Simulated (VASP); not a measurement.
# Which face does Rh expose?, part 3 of 5

Which face of Rh is cheapest, and which holds its electrons hardest?

VASP 6.6.1; PBE; plane waves and PAW (Rh).

So far. Step 3 (The bulk reference, job self-consistent run, k-mesh …): The run ends at a pressure of -0.90 GPa. Step 4 (Relaxing the slab, 7 atoms, face Rh(111)): The run ended after 9 ionic steps, 0.019 eV below its first step, once the forces on the free atoms met EDIFFG = -0.03.

## 5. Potential and states of the slab, 7 atoms, face Rh(111)

A static run writes the electrostatic potential without exchange and correlation (LVHAR), which is flat in the vacuum and gives the level to count from. The dipole correction cancels the field that unlike faces would set up across the vacuum.

Contents of INCAR:

```
SYSTEM = Rh
PREC = Normal
ENCUT = 320
EDIFF = 1E-06
NELM = 120
ISMEAR = 1
SIGMA = 0.15
LREAL = .FALSE.
ALGO = Fast
GGA = PE
NBANDS = 39
LASPH = .TRUE.
LORBIT = 11
LWAVE = .FALSE.
LCHARG = .TRUE.
KPAR = 4
IDIPOL = 3
LDIPOL = .TRUE.
DIPOL = 0.5 0.5 0.5
LVHAR = .TRUE.
LVACPOTAV = .TRUE.
NEDOS = 1500
```

Contents of POSCAR:

```
Rh
1.0
    2.7034007371      0.0000000000      0.0000000000
    1.3517003686      2.3412137150      0.0000000000
    0.0000000000      0.0000000000     28.2439047525
Rh
7
Direct
    0.0000000000      0.0000000000      0.2670536724
    0.3333333300      0.3333333300      0.3436040969
    0.6666666700      0.6666666700      0.4211673008
    0.0000000000      0.0000000000      0.5000000000
    0.3333333300      0.3333333300      0.5788326992
    0.6666666700      0.6666666700      0.6563959031
    0.0000000000      0.0000000000      0.7329463276
```

Contents of KPOINTS:

```
Automatic mesh
0
Gamma
15 15 1
0 0 0
```

The projector-augmented-wave data sets are Rh (PBE family, release 64).

On the command line:

```bash
> mpirun -np 4 vasp_std
```

The program printed:

```text
[... set-up lines as in an earlier step ...]
 entering main loop
       N       E                     dE             d eps       ncg     rms          rms(c)
DAV:   1     0.302949180919E+03    0.30295E+03   -0.22978E+04  2153   0.989E+02
DAV:   2    -0.370782002443E+02   -0.34003E+03   -0.31778E+03  2430   0.261E+02
DAV:   3    -0.521064876743E+02   -0.15028E+02   -0.14042E+02  2873   0.500E+01
DAV:   4    -0.528031428258E+02   -0.69666E+00   -0.67518E+00  2585   0.970E+00
DAV:   5    -0.528686034908E+02   -0.65461E-01   -0.62667E-01  3047   0.195E+00    0.252E+01
RMM:   6    -0.511797980748E+02    0.16888E+01   -0.97151E+00  2195   0.172E+01    0.154E+01
RMM:   7    -0.104383426284E+03   -0.53204E+02   -0.53417E+01  3294   0.252E+01    0.489E+01
RMM:   8    -0.714026612386E+02    0.32981E+02   -0.17083E+01  2621   0.130E+01    0.346E+01
RMM:   9    -0.602791628311E+02    0.11123E+02   -0.10501E+01  2480   0.125E+01    0.276E+01
RMM:  10    -0.500110246348E+02    0.10268E+02   -0.76305E+00  2552   0.933E+00    0.934E+00
RMM:  11    -0.494381535035E+02    0.57287E+00   -0.12491E+00  2486   0.331E+00    0.451E+00
RMM:  12    -0.493967609306E+02    0.41393E-01   -0.30945E-01  2402   0.175E+00    0.360E+00
RMM:  13    -0.493218742519E+02    0.74887E-01   -0.84552E-02  2453   0.811E-01    0.175E+00
RMM:  14    -0.493230175869E+02   -0.11433E-02   -0.23249E-02  2560   0.500E-01    0.165E+00
RMM:  15    -0.493394615443E+02   -0.16444E-01   -0.96802E-02  2889   0.828E-01    0.204E+00
RMM:  16    -0.493179383785E+02    0.21523E-01   -0.60250E-03  2258   0.331E-01    0.114E+00
RMM:  17    -0.493079037999E+02    0.10035E-01   -0.15011E-02  2601   0.409E-01    0.419E-01
RMM:  18    -0.493095383813E+02   -0.16346E-02   -0.12172E-03  2300   0.139E-01    0.594E-01
RMM:  19    -0.493066325747E+02    0.29058E-02   -0.27372E-03  2541   0.123E-01    0.680E-02
RMM:  20    -0.493066376513E+02   -0.50766E-05   -0.31084E-04  2634   0.500E-02    0.467E-02
RMM:  21    -0.493066854439E+02   -0.47793E-04   -0.33223E-04  2617   0.366E-02    0.768E-02
RMM:  22    -0.493066749372E+02    0.10507E-04   -0.58868E-05  2488   0.224E-02    0.557E-02
RMM:  23    -0.493067035466E+02   -0.28609E-04   -0.19299E-05  2129   0.118E-02    0.539E-02
RMM:  24    -0.493067225112E+02   -0.18965E-04   -0.35407E-05  2506   0.156E-02    0.237E-02
RMM:  25    -0.493067316454E+02   -0.91341E-05   -0.28629E-06  1288   0.592E-03    0.116E-02
RMM:  26    -0.493067577085E+02   -0.26063E-04   -0.21955E-06  1315   0.461E-03    0.474E-03
RMM:  27    -0.493067639320E+02   -0.62235E-05   -0.43710E-07  1145   0.250E-03    0.776E-03
RMM:  28    -0.493067739319E+02   -0.99999E-05   -0.45360E-07  1169   0.287E-03    0.190E-03
RMM:  29    -0.493067800501E+02   -0.61183E-05   -0.14152E-07  1139   0.225E-03    0.192E-03
RMM:  30    -0.493067812540E+02   -0.12039E-05   -0.10202E-07   399   0.110E-03    0.188E-03
RMM:  31    -0.493067817164E+02   -0.46243E-06    0.17347E-07   340   0.113E-03
 -----------------------------------------------------------------------------
|                                                                             |
|           W    W    AA    RRRRR   N    N  II  N    N   GGGG   !!!           |
|           W    W   A  A   R    R  NN   N  II  NN   N  G    G  !!!           |
|           W    W  A    A  R    R  N N  N  II  N N  N  G       !!!           |
|           W WW W  AAAAAA  RRRRR   N  N N  II  N  N N  G  GGG   !            |
|           WW  WW  A    A  R   R   N   NN  II  N   NN  G    G                |
|           W    W  A    A  R    R  N    N  II  N    N   GGGG   !!!           |
|                                                                             |
|     Did not find any points to average over, which means that no vacuum     |
|     field-free region was found. Please increase the size of  your cell     |
|     in the dimension of the dipole correction to obtain accurate            |
|     workfunction values.                                                    |
|                                                                             |
 -----------------------------------------------------------------------------

   1 F= -.49306782E+02 E0= -.49307944E+02  d E =0.348691E-02
```

Run time: 31 s. Hardware: 4 MPI ranks of Intel Xeon Platinum 8259CL at 2.50GHz (Skylake/Cascade Lake), shared host; peak memory 0.73 GiB.

OUTCAR, selected parts (step 5):

```text
   NELECT =      63.0000    total number of electrons

 dipolmoment           0.000000      0.000000     -0.000000 electrons x Angstroem

 E-fermi :   3.9442

 k-point     1 :       0.0000    0.0000    0.0000
  band No.  band energies     occupation
    ...
     32       3.0273      2.00000
     33       3.2709      2.00000
     34       3.3580      2.00000
     35       3.3580      2.00000
     36       3.8286      1.96428
     37       4.2404     -0.01735
     38       4.4381     -0.00003
     39       4.6006     -0.00000

  Total       -2.6835724     -2.6835724     -0.8967662     -0.0000000     -0.0000000      0.0000000
  in kB      -24.0518053    -24.0518053     -8.0373627     -0.0000000     -0.0000000      0.0000000
  external PRESSURE =     -18.7136578 kB  Pullay stress =       0.0000000 kB

 POSITION                                       TOTAL-FORCE (eV/Angst)
 -----------------------------------------------------------------------------------
      0.00000      0.00000      7.54264         0.000000      0.000000      0.001954
      1.35170      0.78040      9.70472         0.000000     -0.000000      0.022787
      2.70340      1.56081     11.89541         0.000000      0.000000      0.028283
      0.00000      0.00000     14.12195         0.000000     -0.000000     -0.000000
      1.35170      0.78040     16.34850         0.000000      0.000000     -0.028283
      2.70340      1.56081     18.53918        -0.000000     -0.000000     -0.022787
      0.00000      0.00000     20.70127         0.000000     -0.000000     -0.001954
 -----------------------------------------------------------------------------------
    total drift:                                0.000000      0.000000     -0.000000

  FREE ENERGIE OF THE ION-ELECTRON SYSTEM (eV)
  ---------------------------------------------------
  free  energy   TOTEN  =       -49.3067817164 eV

  energy  without entropy=      -49.3102686254  energy(sigma->0) =      -49.30794402

 vacuum level on the upper side and lower side of the slab         9.092         9.092

[... 7 parts as in an earlier step ...]

[... 10 further parts left out ...]
```

This step gave:

```yaml
electronic_cycles: 31
fermi_energy: 3.944 eV
dipole_moment: 0, 0, 0 e·Å
vacuum_levels: 9.092, 9.092 eV
work_functions_of_the_upper_and_lower_face: 5.148, 5.148 eV
```

The planar average of the electrostatic potential oscillates, so the rows of the table below give means over windows of 2.24 Å about each position, cut where the curve ends. Its maxima inside the range that stand out by 2 % of the span (Å: eV): 8.6: -0.529, 10.8: -0.516, 13.0: -0.0272, 15.2: -0.0272, 17.5: -0.516, 19.6: -0.529. Its minima: 7.5: -21.4, 9.8: -21.7, 11.9: -21.7, 14.1: -21.7, 16.4: -21.7, 18.5: -21.7, 20.7: -21.4.

Zero at the Fermi level. Planar average of the electrostatic potential against height; means over each step:

| height (Å) | planar average of the electrostatic potential (eV) |
| --- | --- |
| 1.12 | 5.15 |
| 3.36 | 5.15 |
| 5.60 | 3.92 |
| 7.84 | -11.2 |
| 10.08 | -11.5 |
| 12.32 | -11.3 |
| 14.56 | -11.3 |
| 16.80 | -11.5 |
| 19.04 | -11.7 |
| 21.28 | -8.71 |
| 23.52 | 5.03 |
| 25.76 | 5.15 |
| 28.00 | 5.15 |

Density of states in the PAW spheres, an atom over height of the layer and energy from the Fermi level.

Values in states/eV, 22 rows by 7 columns, each cell a mean:
```
1.68 2.03 2.03 1.92 2.03 2.03 1.68
1.84 1.53 1.24 1.28 1.24 1.53 1.84
1.69 1.34 1.21 1.35 1.21 1.34 1.69
1.79 1.20 1.05 1.32 1.05 1.20 1.79
1.72 1.16 1.83 1.57 1.83 1.16 1.72
1.51 1.08 1.29 1.16 1.29 1.08 1.51
1.86 1.09 1.14 1.41 1.14 1.09 1.86
2.20 1.57 1.64 1.59 1.64 1.57 2.20
2.04 2.13 2.11 2.17 2.11 2.13 2.04
1.21 1.57 1.50 1.36 1.50 1.57 1.21
1.01 1.18 1.34 1.33 1.34 1.18 1.01
1.11 1.14 1.29 1.19 1.29 1.14 1.11
1.07 1.24 1.05 1.30 1.05 1.24 1.07
1.40 1.70 1.22 1.45 1.22 1.70 1.40
0.99 1.98 1.79 1.56 1.79 1.98 0.99
0.51 1.62 1.53 1.28 1.53 1.62 0.51
0.15 0.62 0.66 0.60 0.66 0.62 0.15
0.05 0.14 0.11 0.12 0.11 0.14 0.05
0.03 0.09 0.09 0.07 0.09 0.09 0.03
0.02 0.06 0.06 0.04 0.06 0.06 0.02
0.00 0.02 0.03 0.04 0.03 0.02 0.00
0.00 0.00 0.00 0.00 0.00 0.00 0.00
```
Columns: height of the layer (Å) from 7.5 to 20.7; rows upwards: energy from the Fermi level (eV) from -7.9 to 0.5.

Valence density in the ca plane at fractional y = 0.000, with atoms of Rh within 0.2 Å of it. It is the smooth field of the valence electrons, not physical close to the nuclei.

Ten steps, logarithmic in the rise over the least value, from '0' (0.0 e/Å³) to '9' (4.1 e/Å³), each cell a mean:
```
44333444446899754444333444456899752100000000
55444455445788654455444455445788642100000000
66544566544566544566544566544566432100000000
76545676544444444676555677544444421000000000
66545666544555444666545566544555431000000000
55444555445677644555444555545677532100000000
44433444446898754444433444446898742100000000
44333444446899854444333344457999852100000000
```
Columns run along c (16.0 Å, from fractional 0.34 to 0.91 of the cell), rows up along a (2.7 Å). Atoms in or near the plane, at fractional coordinates: Rh at (0.50, 0.00), Rh at (0.73, 0.00).

Only the dipole across the slab is computed (IDIPOL = 3); zeros along the plane are no results.

The map of layer states is cut here 0.5 eV above the Fermi level, so it leaves out the states above that.

The vacuum level lies 5.15 eV above the Fermi level at the upper face; both faces agree, as the slab has next to no dipole.

The program found no field-free point at its default tolerance, but its printed level agrees with the flat part of the planar average.

On this mesh the fine structure of the density of states is sampling noise, and high empty states may be cut by the number of bands.

## 6. Relaxing the slab, 7 atoms, face Rh(100)

Contents of INCAR:

```
SYSTEM = Rh
PREC = Normal
ENCUT = 320
EDIFF = 1E-05
NELM = 120
ISMEAR = 1
SIGMA = 0.15
LREAL = .FALSE.
ALGO = Fast
GGA = PE
NBANDS = 39
LASPH = .TRUE.
LORBIT = 11
LWAVE = .FALSE.
LCHARG = .FALSE.
KPAR = 4
IBRION = 2
NSW = 40
ISIF = 2
EDIFFG = -0.03
POTIM = 0.4
MAXMIX = 40
```

Contents of POSCAR:

```
Rh
1.0
    2.7034007371      0.0000000000      0.0000000000
    0.0000000000      2.7034007371      0.0000000000
    0.0000000000      0.0000000000     26.4695579610
Rh
7
Direct
    0.0000000000      0.0000000000      0.2833443600
    0.5000000000      0.5000000000      0.3555629100
    0.0000000000      0.0000000000      0.4277814500
    0.5000000000      0.5000000000      0.5000000000
    0.0000000000      0.0000000000      0.5722185500
    0.5000000000      0.5000000000      0.6444370900
    0.0000000000      0.0000000000      0.7166556400
```

Contents of KPOINTS:

```
Automatic mesh
0
Gamma
11 11 1
0 0 0
```

On the command line:

```bash
> mpirun -np 4 vasp_std
```

The program printed:

```text
[... set-up lines as in an earlier step ...]
 entering main loop
       N       E                     dE             d eps       ncg     rms          rms(c)
DAV:   1     0.304862991498E+03    0.30486E+03   -0.22743E+04  1646   0.976E+02
DAV:   2    -0.359584995041E+02   -0.34082E+03   -0.31819E+03  1891   0.259E+02
DAV:   3    -0.515009751614E+02   -0.15542E+02   -0.14347E+02  2228   0.505E+01
DAV:   4    -0.521088725965E+02   -0.60790E+00   -0.59247E+00  1971   0.970E+00
DAV:   5    -0.521436984741E+02   -0.34826E-01   -0.34297E-01  2373   0.198E+00    0.244E+01
RMM:   6    -0.496877462754E+02    0.24560E+01   -0.89220E+00  1649   0.167E+01    0.122E+01
RMM:   7    -0.897555853677E+02   -0.40068E+02   -0.47576E+01  2239   0.225E+01    0.459E+01
RMM:   8    -0.608978730847E+02    0.28858E+02   -0.10845E+01  1738   0.123E+01    0.290E+01
RMM:   9    -0.538097194522E+02    0.70882E+01   -0.63659E+00  1715   0.101E+01    0.219E+01
RMM:  10    -0.490283576405E+02    0.47814E+01   -0.47145E+00  1752   0.725E+00    0.680E+00
RMM:  11    -0.491349448861E+02   -0.10659E+00   -0.11540E+00  1771   0.352E+00    0.664E+00
RMM:  12    -0.487911420007E+02    0.34380E+00   -0.20153E-01  1759   0.148E+00    0.360E+00
RMM:  13    -0.487223696995E+02    0.68772E-01   -0.60333E-02  1817   0.713E-01    0.202E+00
RMM:  14    -0.487247691311E+02   -0.23994E-02   -0.35416E-02  1791   0.630E-01    0.191E+00
RMM:  15    -0.487110223700E+02    0.13747E-01   -0.49389E-02  1795   0.648E-01    0.138E+00
RMM:  16    -0.486953024656E+02    0.15720E-01   -0.62189E-03  1723   0.296E-01    0.214E-01
RMM:  17    -0.486957128435E+02   -0.41038E-03   -0.13740E-03  1824   0.125E-01    0.264E-01
RMM:  18    -0.486958243232E+02   -0.11148E-03   -0.49370E-04  1742   0.906E-02    0.285E-01
RMM:  19    -0.486952364987E+02    0.58782E-03   -0.96501E-04  1807   0.810E-02    0.109E-01
RMM:  20    -0.486951630005E+02    0.73498E-04   -0.88108E-05  1471   0.350E-02    0.408E-02
RMM:  21    -0.486952195809E+02   -0.56580E-04   -0.66805E-05  1375   0.279E-02    0.598E-02
RMM:  22    -0.486952185389E+02    0.10421E-05   -0.20977E-05  1031   0.161E-02
   1 F= -.48695219E+02 E0= -.48693823E+02  d E =-.486952E+02
 curvature:   0.00 expect dE= 0.000E+00 dE for cont linesearch  0.000E+00
 trial: gam= 0.00000 g(F)=  0.428E-01 g(S)=  0.000E+00 ort = 0.000E+00 (trialstep = 0.100E+01)
 search vector abs. value=  0.428E-01
 bond charge predicted
       N       E                     dE             d eps       ncg     rms          rms(c)
DAV:   1    -0.487244653892E+02   -0.29246E-01   -0.80036E+00  1638   0.116E+01    0.523E-01
RMM:   2    -0.487670986537E+02   -0.42633E-01   -0.60203E-02  1685   0.146E+00    0.208E+00
RMM:   3    -0.487273592710E+02    0.39739E-01   -0.15106E-02  1681   0.610E-01    0.240E-01
RMM:   4    -0.487274311419E+02   -0.71871E-04   -0.24784E-03  1790   0.204E-01    0.112E-01
RMM:   5    -0.487276089898E+02   -0.17785E-03   -0.64656E-04  1856   0.939E-02    0.119E-01
RMM:   6    -0.487276101675E+02   -0.11777E-05   -0.21897E-04  1713   0.596E-02    0.978E-02
RMM:   7    -0.487276061656E+02    0.40019E-05   -0.15455E-04  1553   0.361E-02    0.180E-02
RMM:   8    -0.487276290954E+02   -0.22930E-04   -0.23914E-05  1003   0.170E-02    0.673E-03
RMM:   9    -0.487276953902E+02   -0.66295E-04   -0.12570E-05   947   0.107E-02    0.937E-03
RMM:  10    -0.487277358561E+02   -0.40466E-04   -0.52620E-06   877   0.786E-03    0.828E-03
RMM:  11    -0.487277564356E+02   -0.20580E-04   -0.31571E-06   624   0.539E-03    0.182E-03
RMM:  12    -0.487277617483E+02   -0.53127E-05   -0.11407E-06   406   0.418E-03
   2 F= -.48727762E+02 E0= -.48726528E+02  d E =-.325432E-01
[...]
3 F= -.48737443E+02 E0= -.48736359E+02  d E =-.422249E-01
[...]
4 F= -.48737508E+02 E0= -.48736438E+02  d E =-.422896E-01
[...]
5 F= -.48739200E+02 E0= -.48738201E+02  d E =-.169207E-02
[...]
6 F= -.48739747E+02 E0= -.48738813E+02  d E =-.223871E-02
[...]
7 F= -.48739799E+02 E0= -.48738883E+02  d E =-.229088E-02
[...]
8 F= -.48740425E+02 E0= -.48739536E+02  d E =-.625561E-03
 ZBRENT: can't locate minimum, use default step
 trial-energy change:   -0.000626  1 .order   -0.000591   -0.000649   -0.000534
 step:   5.5648(harm=  7.8265)  dis= 0.01379  next Energy=   -48.741625 (dE=-0.183E-02)
 bond charge predicted
       N       E                     dE             d eps       ncg     rms          rms(c)
DAV:   1    -0.487413998135E+02   -0.97134E-03   -0.18107E+00  1638   0.558E+00    0.227E-01
RMM:   2    -0.487416445384E+02   -0.24472E-03   -0.76399E-03  1646   0.650E-01    0.145E-02
RMM:   3    -0.487417600437E+02   -0.11551E-03   -0.96903E-04  1663   0.221E-01    0.897E-03
RMM:   4    -0.487417826983E+02   -0.22655E-04   -0.24394E-04  1758   0.862E-02    0.617E-03
RMM:   5    -0.487417888872E+02   -0.61889E-05   -0.54848E-05  1268   0.364E-02
   9 F= -.48741789E+02 E0= -.48740983E+02  d E =-.198986E-02
 curvature:  -4.26 expect dE=-0.344E-03 dE for cont linesearch -0.191E-03
 trial: gam=-0.13603 g(F)=  0.806E-04 g(S)=  0.000E+00 ort = 0.161E-03 (trialstep = 0.223E+01)
 search vector abs. value=  0.475E-04
 reached required accuracy - stopping structural energy minimisation
```

Run time: 63 s. Hardware: 4 MPI ranks; peak memory 0.72 GiB.

From OUTCAR (step 6):

```text
   k-points           NKPTS =     21   k-points in BZ     NKDIM =     21   number of bands    NBANDS=     39

   ENCUT  =  320.0 eV  23.52 Ry    4.85 a.u.   3.94  3.94 38.61*2*pi/ulx,y,z

   NELECT =      63.0000    total number of electrons

 E-fermi :   3.3118

 k-point     1 :       0.0000    0.0000    0.0000
  band No.  band energies     occupation
    ...
     29       2.5104      2.00000
     30       2.8324      2.00006
     31       3.0637      2.04122
     32       3.0637      2.04122
     33       3.2101      1.90364
     34       3.5908     -0.02443
     35       3.7657     -0.00016
     36       3.7657     -0.00016
     37       3.8526     -0.00000
     38       3.8634     -0.00000
    ...

  Total       -2.6753032     -2.6753032     -0.9904191      0.0000000     -0.0000000      0.0000000
  in kB      -22.1572595    -22.1572595     -8.2027982      0.0000000     -0.0000000      0.0000000
  external PRESSURE =     -17.5057724 kB  Pullay stress =       0.0000000 kB

 POSITION                                       TOTAL-FORCE (eV/Angst)
 -----------------------------------------------------------------------------------
      0.00000      0.00000      7.56240         0.000000     -0.000000      0.003527
      1.35170      1.35170      9.39606        -0.000000      0.000000      0.027135
      0.00000      2.70340     11.31112        -0.000000      0.000000      0.017198
      1.35170      1.35170     13.23478        -0.000000      0.000000     -0.000000
      0.00000      0.00000     15.15844        -0.000000      0.000000     -0.017198
      1.35170      1.35170     17.07349         0.000000      0.000000     -0.027135
      0.00000      2.70340     18.90715        -0.000000     -0.000000     -0.003527
 -----------------------------------------------------------------------------------
    total drift:                                0.000000      0.000000      0.000000

  FREE ENERGIE OF THE ION-ELECTRON SYSTEM (eV)
  ---------------------------------------------------
  free  energy   TOTEN  =       -48.7417888872 eV

  energy  without entropy=      -48.7393701783  energy(sigma->0) =      -48.74098265

[... 1 part as in an earlier step ...]

[... 15 further parts left out ...]
```

The run keeps the 16 symmetry operations of its start, so it cannot find a distortion of lower symmetry.

Step by step:

| step | energy less that of the first step (eV) | largest force (eV/Å) |
| --- | --- | --- |
| 1 | 0.0000 | 0.5656 |
| 2 | -0.0325 | 0.3175 |
| 3 | -0.0422 | 0.0927 |
| 4 | -0.0423 | 0.1098 |
| 5 | -0.0440 | 0.0648 |
| 6 | -0.0445 | 0.0446 |
| 7 | -0.0446 | 0.0579 |
| 8 | -0.0452 | 0.0441 |
| 9 | -0.0466 | 0.0271 |

The atoms that moved most (Å):

| atom | dx | dy | dz | length |
| --- | --- | --- | --- | --- |
| Rh1 | 0.000 | 0.000 | 0.062 | 0.062 |
| Rh7 | 0.000 | 0.000 | -0.062 | 0.062 |
| Rh2 | 0.000 | 0.000 | -0.016 | 0.016 |
| Rh6 | 0.000 | 0.000 | 0.016 | 0.016 |
| Rh5 | 0.000 | 0.000 | 0.012 | 0.012 |
| Rh3 | 0.000 | 0.000 | -0.012 | 0.012 |

The relaxed structure:

```cif
data_structure
_symmetry_space_group_name_H-M 'P 1'
_symmetry_Int_Tables_number 1
_cell_length_a 2.7034
_cell_length_b 2.7034
_cell_length_c 26.4696
_cell_angle_alpha 90.000
_cell_angle_beta 90.000
_cell_angle_gamma 90.000
_cell_volume 193.45
loop_
_atom_site_label
_atom_site_type_symbol
_atom_site_fract_x
_atom_site_fract_y
_atom_site_fract_z
_atom_site_occupancy
Rh1 Rh 0.00000 0.00000 0.28570 1
Rh2 Rh 0.50000 0.50000 0.35498 1
Rh3 Rh 0.00000 0.00000 0.42733 1
Rh4 Rh 0.50000 0.50000 0.50000 1
Rh5 Rh 0.00000 0.00000 0.57267 1
Rh6 Rh 0.50000 0.50000 0.64502 1
Rh7 Rh 0.00000 0.00000 0.71430 1
```

Numbers from this step:

* electronic cycles: 65
* free energy (TOTEN): -48.74 eV
* energy at zero smearing: -48.74 eV
* Fermi energy: 3.312 eV

The run ended after 9 ionic steps, 0.047 eV below its first step, once the forces on the free atoms met EDIFFG = -0.03.

(Part 3 of 5 ends here.)

[Lines on the potential files, build, host, timing and source positions are cut from VASP's logs without a mark.]

[Logs are printed without paths, hosts, clocks, repeated set-up lines and the standing remarks that a program may print on its own settings, such as how far it seeks lower states.]

[Hosts, paths, dates, database ids (printed as entryN), source tags and the programs' standing remarks are cut or masked in the printed files.]

[Runs that stopped without an error message from VASP are left out.]

[In band tables of VASP the shares of atoms and orbitals are scaled to a sum of 1 inside the atoms' spheres.]
